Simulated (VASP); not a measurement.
Set up this calculation in VASP 6.6.1, as the native input.

- Task: relaxation of cell and atoms
- Functional: PBE
- Potentials or basis: VASP PAW PBE potentials, release 64 (Zr_sv, Te, Pd)
- Cutoff: 500 eV
- k mesh: 3 × 3 × 3
- Occupations: gaussian, width 0.2 eV
- Spin: no spin polarisation
- Dipole correction: no
- Further INCAR settings: ALGO = Normal; EDIFF = 1e-07; IBRION = 2; EDIFFG = -0.08; NSW = 36; ISIF = 3

The structure of ZrTe3Pd lies in POSCAR:

```
ZrTe3Pd
1.0
    5.3166083700      0.0000000000      0.0000000000
    0.0000000000      5.3166083700      0.0000000000
    0.0000000000      0.0000000000      5.6590535100
Zr Te Pd
1 3 1
Direct
    0.5000000000      0.5000000000      0.5000000000
    0.0000000000      0.5000000000      0.0000000000
    0.5000000000      0.0000000000      0.0000000000
    0.0000000000      0.0000000000      0.5000000000
    0.0000000000      0.0000000000      0.0000000000
```

The cell was generated, and may not be a known phase.

One way to write it, as run:

INCAR

```
SYSTEM = ZrTe3Pd
PREC = Accurate ; ENCUT = 500
EDIFF = 1E-7 ; ISMEAR = 0
SIGMA = 0.2 ; LREAL = .False.
LASPH = .True. ; NELM = 120
ALGO = Normal ; ISIF = 3
LWAVE = .False. ; LCHARG = .False.
GGA = PE ; IBRION = 2
NSW = 36 ; EDIFFG = -0.08
GGA_COMPAT = .False. ; NELMIN = 4
```

KPOINTS

```
regular mesh
0
Gamma
  3 3 3
  0 0 0
```

Potentials or basis: VASP PAW PBE potentials, release 64 (Zr_sv, Te, Pd).

Run with:

```sh
$ cat potpaw_PBE.64/Zr_sv/POTCAR potpaw_PBE.64/Te/POTCAR potpaw_PBE.64/Pd/POTCAR > POTCAR
$ mpirun -np 1 vasp_std > vasp.out
```

It gave:

| Property | Result |
| --- | --- |
| Relaxed volume | 28.17 Å³/atom |
| Relaxed cell | a = 5.203 Å, b = 5.203 Å, c = 5.202 Å, α = 90.00°, β = 90.00°, γ = 90.00° |
| Space group after relaxing (to 0.1 Å) | Pm-3m (No. 221) |
| Energy gained by relaxing | 97.1 meV/atom |
| Ionic steps | 4 |
| Pressure after relaxing | 0.3 GPa |

Caveat: the k points lie up to 0.40 Å⁻¹ apart in the final cell; the highest band isn't always empty, so the run may have too few bands.

It took 2.7 min on 1 thread of Intel Xeon 8481C, on a shared host, peak memory 0.27 GiB.

Follow-up:

There is a warning in the output of the VASP run above:

```
Your highest band is occupied at some k-points! Unless you are
performing a calculation for an insulator or semiconductor, without
unoccupied bands, you have included TOO FEW BANDS!! Please increase
the parameter NBANDS in file INCAR to ensure that the highest band
is unoccupied at all k-points. It is always recommended to include
a few unoccupied bands to accelerate the convergence of
molecular-dynamics runs (even for insulators or semiconductors),
since the presence of unoccupied bands improves wavefunction
prediction and helps to suppress 'band-crossings'.
```

With 24 bands the highest one wasn't always empty. A run without an empty band can't tell whether further states should be occupied, and if they should, its results are off.

So the calculation was run again with this line in the INCAR, and nothing else changed:

```
NBANDS = 34
```

The warning no longer appears.

|  | first run | second run |
| --- | --- | --- |
| relaxed volume per atom (Å³) | 28.17 | 28.16 |
| relaxed length of the first cell vector (Å) | 5.203 | 5.203 |
| relaxed length of the third cell vector (Å) | 5.202 | 5.202 |

Here the values hardly move, which could only be known by checking.

Both runs used VASP 6.6.1, the later one in a build with local bug fixes. The second took 120 s on one core of an Intel Xeon Platinum 8375C, on a shared host.
